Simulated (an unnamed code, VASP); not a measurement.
# Cross-check of H2CClF between VASP and the unnamed code, part 2 of 2

One calculation is typed for both programs; each brings its own data sets. How far apart do they land? The cell is taken from a series of runs on this material, whose earlier steps may have relaxed, scaled, displaced or heated it; both programs get it as it stands.

VASP 6.6.1 and the unnamed code.

So far: Starting point; VASP: G0W0 gap, PBE.

## (3) the unnamed code: G0W0 gap, PBE

Level of this step: the unnamed code beside VASP: G0W0 on Kohn-Sham DFT, plane waves, PBE (unnamed code).

The unnamed code runs on its default PAW (the set named soft_2) files.

The same cell, functional and mesh now go to the unnamed code, which takes its cutoff from its data sets.

input.yaml reads:

```yaml
crystal:
  lattice:
    - [5.0206, 0.0, 0.0]
    - [0.0, 4.1477, 0.0]
    - [-2.1143188253, 0.0, 6.4288463713]
  atoms:
    - { symbol: H, position: [0.2853907074, 0.3914333251, 0.1553547444] }
    - { symbol: H, position: [0.7146092926, 0.8914333251, 0.8446452556] }
    - { symbol: H, position: [0.5708661695, 0.1079278767, 0.2708692269] }
    - { symbol: H, position: [0.4291338305, 0.6079278767, 0.7291307731] }
    - { symbol: C, position: [0.3461441783, 0.1407585261, 0.1942650717] }
    - { symbol: C, position: [0.6538558217, 0.6407585261, 0.8057349283] }
    - { symbol: Cl, position: [0.1665216804, 0.0025228448, 0.3683413112] }
    - { symbol: Cl, position: [0.8334783196, 0.5025228448, 0.6316586888] }
    - { symbol: F, position: [0.2645503672, 0.9578574273, 0.0149998989] }
    - { symbol: F, position: [0.7354496328, 0.4578574273, 0.9850001011] }
kpoints:
  mp_grid: { grid: [2, 2, 2] }
hamiltonian:
  xc: pbe
scf:
  occupations: { method: fixed }
gw:
  n_empty_bands: 285
  ecut_chi: 96
  qp_bands: [v3, c3]
  qp_kpoints: band_edges
  screening: { model: contour_deformation }
```

The run is started by

```bash
$ dft run input.yaml --threads 3 --pin off --max-ram 92160MiB --backend cuda --devices 1 --max-vram 13GiB --events-out ev --progress --plain --runs-dir out
```

Numbers of over 12 decimals in the logs are rounded to 6 here.

Output:

```text
GPUs: using 1 of 1 available (devices: 1).
Engine: dft, x86_64-unknown-linux-gnu
Pseudopotentials: kind: paw
Pseudopotential: H, paw, valence charge 1, recommended cutoff 420 eV (normal), H.paw
Pseudopotential: C, paw, valence charge 4, recommended cutoff 420 eV (normal), C.paw
Pseudopotential: Cl, paw, valence charge 7, recommended cutoff 420 eV (normal), Cl.paw
Pseudopotential: F, paw, valence charge 7, recommended cutoff 420 eV (normal), F.paw
Functional definition: PBE
  parameter kappa = 0.804
  parameter beta = 0.066725
  exchange = pbe_x(kappa = kappa, mu = beta*pi^2/3)
  correlation = pbe_c(beta = beta)
device memory: the entry about to start is reckoned to put 1.5 GiB on a device that reports 36.8 GiB free (of which the cap on the GPU budget leaves the run 13.0 GiB)
GPU FFT provider: cuFFT
GPU libraries: cuBLAS 13.8.2, cuFFT 12.4.0, cuSOLVER 12.3.4
Crystal: 10 atoms, lattice volume = 133.874 Å³
Basis set: ecut = 420 eV, 2603 PW (Γ)
Bands: 30, of which v1, the nominal top of the filled ones, is band 20 counted from 1 (19 counted from 0)
Symmetry: 2 space group operations
Space group: P21 (ITA 4), of the structure as read, at distance tolerance 5.1e-5 Å
k-points: 8
Non-local potential: H, projectors of the file, l = 0: 2, l = 1: 1
Non-local potential: C, projectors of the file, l = 0: 2, l = 1: 2, l = 2: 1
Non-local potential: Cl, projectors of the file, l = 0: 2, l = 1: 2, l = 2: 2
Non-local potential: F, projectors of the file, l = 0: 2, l = 1: 2, l = 2: 1
PAW form: soft (Blöchl's): semilocal exchange-correlation on the pseudo side does not see the compensation charge
PAW one-centre angular grid: H, 110 points (default); XC on 64 Gauss nodes
PAW one-centre angular grid: C, 110 points (default); XC on 64 Gauss nodes
PAW one-centre angular grid: Cl, 110 points (default); XC on 64 Gauss nodes
PAW one-centre angular grid: F, 110 points (default); XC on 64 Gauss nodes
Initial density: superposition of atomic densities (neutral atoms: chi_scale 0, normalization atom), corrected by the library's trained network
Initial wavefunctions: pseudopotential atomic-orbital guess
GPU buffer pool allocated for 51840 grid points (all kernels)
GPU transforms: local potential and band sums: pruned to the plane-wave sphere, on 36×27×45
Functional: x = pbe(κ = 0.804, μ = 0.219515), c = pbe(β = 0.066725)
SCF iter   1: F=—  HF=-4341.590481 eV  |F-HF|=—  |Δ(HF+E_count)|=         —  Δρ=1.56e-3  dr2=9.44e-4  ethr=1.77e-3  ⟨swp⟩=5.1  Hψ=941  notcnv=0  defer=64
preconditioner: auto → Resta (q_TF=auto, 2.231 Å⁻¹)  ε∞=2.9  [insulator: Δε(μ)=5.995 eV  Ē_g=14.006 eV  n_scr=26 (ndim 8)  ℏωp=19.3 eV  f_vac=0.108  ε∞_Penn≈2.9]
SCF iter   2: F=—  HF=-4341.591917 eV  |F-HF|=—  |Δ(HF+E_count)|=   1.44e-3  Δρ=8.10e-4  dr2=2.60e-4  ethr=2.36e-6  ⟨swp⟩=2.0  Hψ=473  notcnv=0  defer=64
SCF iter   3: F=—  HF=-4341.592646 eV  |F-HF|=—  |Δ(HF+E_count)|=   7.29e-4  Δρ=2.79e-4  dr2=7.13e-5  ethr=6.50e-7  ⟨swp⟩=2.0  Hψ=352  notcnv=0  defer=64
SCF iter   4: F=—  HF=-4341.592687 eV  |F-HF|=—  |Δ(HF+E_count)|=   4.07e-5  Δρ=6.42e-5  dr2=5.40e-6  ethr=1.78e-7  ⟨swp⟩=2.9  Hψ=410  notcnv=0  defer=51
SCF iter   5: F=—  HF=-4341.592690 eV  |F-HF|=—  |Δ(HF+E_count)|=   2.65e-6  Δρ=3.45e-5  dr2=9.89e-7  ethr=1.35e-8  ⟨swp⟩=2.6  Hψ=336  notcnv=0  defer=61
SCF iter   6: F=—  HF=-4341.592690 eV  |F-HF|=—  |Δ(HF+E_count)|=   5.50e-7  Δρ=1.14e-5  dr2=1.13e-7  ethr=2.47e-9  ⟨swp⟩=2.4  Hψ=386  notcnv=0  defer=64
SCF iter   7: F=-4341.592690 eV  HF=-4341.592690 eV  |F-HF|=1.89e-9  |Δ(HF+E_count)|=   1.45e-7  Δρ=2.07e-6  dr2=6.73e-9  ethr=2.50e-10  ⟨swp⟩=9.0  Hψ=1032  notcnv=0
SCF 1 converged in 7 iterations: F = -4341.592690 eV  dr2 = 6.73e-9
  greatest PAW one-centre occupation: 0.932 electrons in one spin orbital (limit 2), on the F atom at site 9 (counted from 0), in its partial waves of l = 0
device memory: the entry about to start is reckoned to put 2.0 GiB on a device that reports 36.7 GiB free (of which the cap on the GPU budget leaves the run 13.0 GiB)
NSCF: frozen V_eff on 8 k-points
the band table was solved once the SCF had ended and its energy, with any forces and stress, was formed, with the checks that follow a solve (1030 applications of the Hamiltonian). They found nothing against the state; the energy, forces and stress were not computed again (output.eigenvalues in the input reference)
device memory: the entry about to start is reckoned to put 4.2 GiB on a device that reports 36.8 GiB free (of which the cap on the GPU budget leaves the run 13.0 GiB)
NSCF: frozen V_eff on 8 k-points
G₀W₀ screening: q 1/8
[... further progress lines ...]
device memory: the entry about to start is reckoned to put 0.4 GiB on a device that reports 36.7 GiB free (of which the cap on the GPU budget leaves the run 13.0 GiB)
NSCF: frozen V_eff on 1 k-points
device memory: the entry about to start is reckoned to put 0.5 GiB on a device that reports 36.6 GiB free (of which the cap on the GPU budget leaves the run 13.0 GiB)
NSCF: frozen V_eff on 1 k-points
SCF converged after 7 iterations
Free energy (F): -4341.592690 eV
Harris-Foulkes:  -4341.592690 eV  (|F-HF|=1.89e-9)
Internal energy: -4341.592690 eV  (E = F + TS)
E sigma→0 (E₀):  -4341.592690 eV
Fermi energy:    -0.633462 eV
--- Per-component energies (eV) ---
  E_band       = -302.347586
  E_kinetic    = 966.286380
  E_local      = -2750.078637  (includes V_loc(G=0)·N_el)
  E_nonlocal   = 264.481297
  E_hartree    = 983.758535
  E_xc         = -502.615907
  E_vxc        = -609.514846  (∫ρ·V_xc dr)
  E_paw        = -1919.576584  (= ΣΔE_a)
  E_vpaw       = -141.036663  (= ΣTr[D̂ρ^β])
  E_aug_tail   = -0.001295  (compensation charges beyond the density's cutoff)
  E_ewald      = -1383.846480
  E_smearing   = -0.000000  (= −TS)
  E_closure    = -0.000000  (closes the sum)
  Σ components = -4341.592690   (vs F -4341.592690, Δ=0.00e0)
--- Band table (eV; the first three rows and the last of 8) ---
  k-point 0: bands = [... 16 lower, -1.3952, -1.3694, -1.3483, -0.8813, 5.7162, 5.9570, 6.4538, 7.5923, ... 6 higher]
  k-point 1: bands = [... 16 lower, -1.5348, -1.2578, -1.2418, -0.9126, 5.7877, 5.8141, 6.7113, 7.0266, ... 6 higher]
  k-point 2: bands = [... 16 lower, -1.4504, -1.4504, -0.9624, -0.9624, 5.8022, 5.8022, 7.3281, 7.3281, ... 6 higher]
  k-point 7: bands = [... 16 lower, -1.4047, -1.4047, -0.6392, -0.6392, 5.8975, 5.8975, 7.1956, 7.1956, ... 6 higher]
--- G₀W₀: contour deformation, 5 samples at zero and on the imaginary axis and 1 off it, 8 q-points, 285 empty bands' worth ---
  eigenvalues of the whole cell's RPA ε∞ on this k-mesh (on a slab, of 1 + 4πα/V) = 2.0167, 2.0362, 2.3736; static W/v taken at q = 0 is 0.471694
  bands read: the sum over 305 bands ends inside a degenerate multiplet in 4 slots, whose members it reads at an even weight; the widest, k=2: bands 305 to 306 (counted from 1) at 1/2 each
  gw.qp_kpoints: band_edges: 8 of 8 stored k-points solved, in 1 pass; an edge of the gap read off the rows below is read off those points alone
    ik  band        ε_KS         Σx   Σc(E_QP)       V_xc       Z   E_QP_lin       E_QP  E_QP is
     0    18     -1.3694   -21.8620     2.8803   -16.9340  0.8115    -3.4617    -3.4170  root
     0    19     -1.3483   -20.8851     2.7659   -16.0006  0.8126    -3.5170    -3.4670  root
     0    20     -0.8813   -21.2620     2.6602   -16.5482  0.8160    -2.9774    -2.9348  root
     0    21      5.7162    -8.7155    -3.6766   -14.4137  0.8369     7.7705     7.7377  root
     0    22      5.9570    -8.8376    -3.7788   -14.6891  0.8340     8.0662     8.0298  root
     0    23      6.4538    -5.9648    -3.3826   -10.6877  0.8591     7.8069     7.7941  root
     1    18     -1.2578   -21.5226     2.7857   -16.6571  0.8149    -3.3826    -3.3376  root
     1    19     -1.2418   -20.8587     2.7298   -16.0136  0.8138    -3.4060    -3.3571  root
     1    20     -0.9126   -21.4199     2.6554   -16.7433  0.8145    -2.9752    -2.9339  root
     1    21      5.7877    -9.3596    -3.8718   -15.4256  0.8310     8.0224     7.9818  root
     1    22      5.8141    -7.9495    -3.5856   -13.3879  0.8425     7.6937     7.6668  root
     1    23      6.7113    -5.7094    -3.3298   -10.3237  0.8606     8.0075     7.9958  root
     2    18     -1.4504   -21.9397     2.9014   -16.9794  0.8115    -3.5547    -3.5093  root
     2    19     -0.9624   -21.9090     2.8496   -16.9810  0.8169    -3.0842    -3.0408  root
     2    20     -0.9624   -21.9090     2.8496   -16.9810  0.8169    -3.0842    -3.0408  root
     2    21      5.8022    -8.9674    -3.7280   -14.7654  0.8351     7.9072     7.8722  root
     2    22      5.8022    -8.9674    -3.7280   -14.7654  0.8351     7.9072     7.8722  root
     2    23      7.3281    -7.5618    -3.8139   -13.2842  0.8451     9.2675     9.2366  root
     3    18     -1.5441   -21.0353     2.7318   -16.2285  0.8126    -3.6658    -3.6191  root
     3    19     -0.9771   -21.9138     2.8622   -16.9715  0.8167    -3.1009    -3.0573  root
     3    20     -0.9771   -21.9138     2.8622   -16.9715  0.8167    -3.1009    -3.0573  root
     3    21      5.9592    -9.3246    -3.8032   -15.2910  0.8310     8.1624     8.1223  root
     3    22      5.9592    -9.3246    -3.8032   -15.2910  0.8310     8.1624     8.1223  root
     3    23      7.3807    -7.0727    -3.6448   -12.4697  0.8504     9.1579     9.1329  root
[...]
6    22      5.9071    -9.3478    -3.8163   -15.3067  0.8314     8.0887     8.0496  root
     6    23      6.9432    -6.4282    -3.5320   -11.5836  0.8559     8.5866     8.5666  root
     7    18     -1.4047   -22.0930     2.8752   -17.1827  0.8127    -3.4830    -3.4398  root
     7    19     -0.6392   -21.9303     2.7648   -17.1182  0.8185    -2.7268    -2.6864  root
     7    20     -0.6392   -21.9303     2.7648   -17.1182  0.8185    -2.7268    -2.6864  root
     7    21      5.8975    -9.3029    -3.8034   -15.2417  0.8326     8.0713     8.0329  root
     7    22      5.8975    -9.3029    -3.8034   -15.2417  0.8326     8.0713     8.0329  root
     7    23      7.1956    -6.9797    -3.6598   -12.3998  0.8494     8.9811     8.9559  root
```

Run time: 9.6 s. Hardware: 1 × NVIDIA H100 80GB HBM3 (shared by up to 6 runs) with 3 threads of AMD EPYC 7R13 (Zen 3), shared host; peak memory 1.3 GiB.

The column dr2 measures how far the density is from self-consistency, as an energy; F and HF (Harris–Foulkes) agree once it is small.

## (4) Comparison

Known differences besides the potentials themselves: fixed occupations in the unnamed code, narrow Gaussian smearing in VASP; the cutoff is 420 eV in the unnamed code and 520 eV in VASP; VASP leaves aspherical gradient terms in its spheres out (LASPH is not set), the unnamed code keeps them; the unnamed code integrates over frequency by contour deformation, VASP on a grid of NOMEGA points; the unnamed code's G0W0 levels solve the quasiparticle equation, VASP's are linearised. Total energies have different zeros and are not compared.

Both answers:

```
                   quantity  unnamed  VASP  difference
  G0W0 gap on the mesh (eV)   10.00  10.03       -0.03
Kohn-Sham gap under it (eV)    5.99   5.98       +0.01
```

## (5) Outcome

| Quantity | Value |
| --- | --- |
| difference in G0W0 gap on the mesh (G0W0 gap, PBE) | -0.032 eV |

In words: The difference in G0W0 gap on the mesh is -0.032 eV (G0W0 gap, PBE). Such differences can come from data sets, numerical settings and the points named under the comparisons, not from the functional's error against experiment.

[Lines on the potential files, build, host, timing and source positions are cut from VASP's logs without a mark.]

[Logs are printed without paths, hosts, clocks, repeated set-up lines and the standing remarks that a program may print on its own settings, such as how far it seeks lower states.]

[Hosts, paths, dates, database ids (printed as entryN), source tags and the programs' standing remarks are cut or masked in the printed files.]
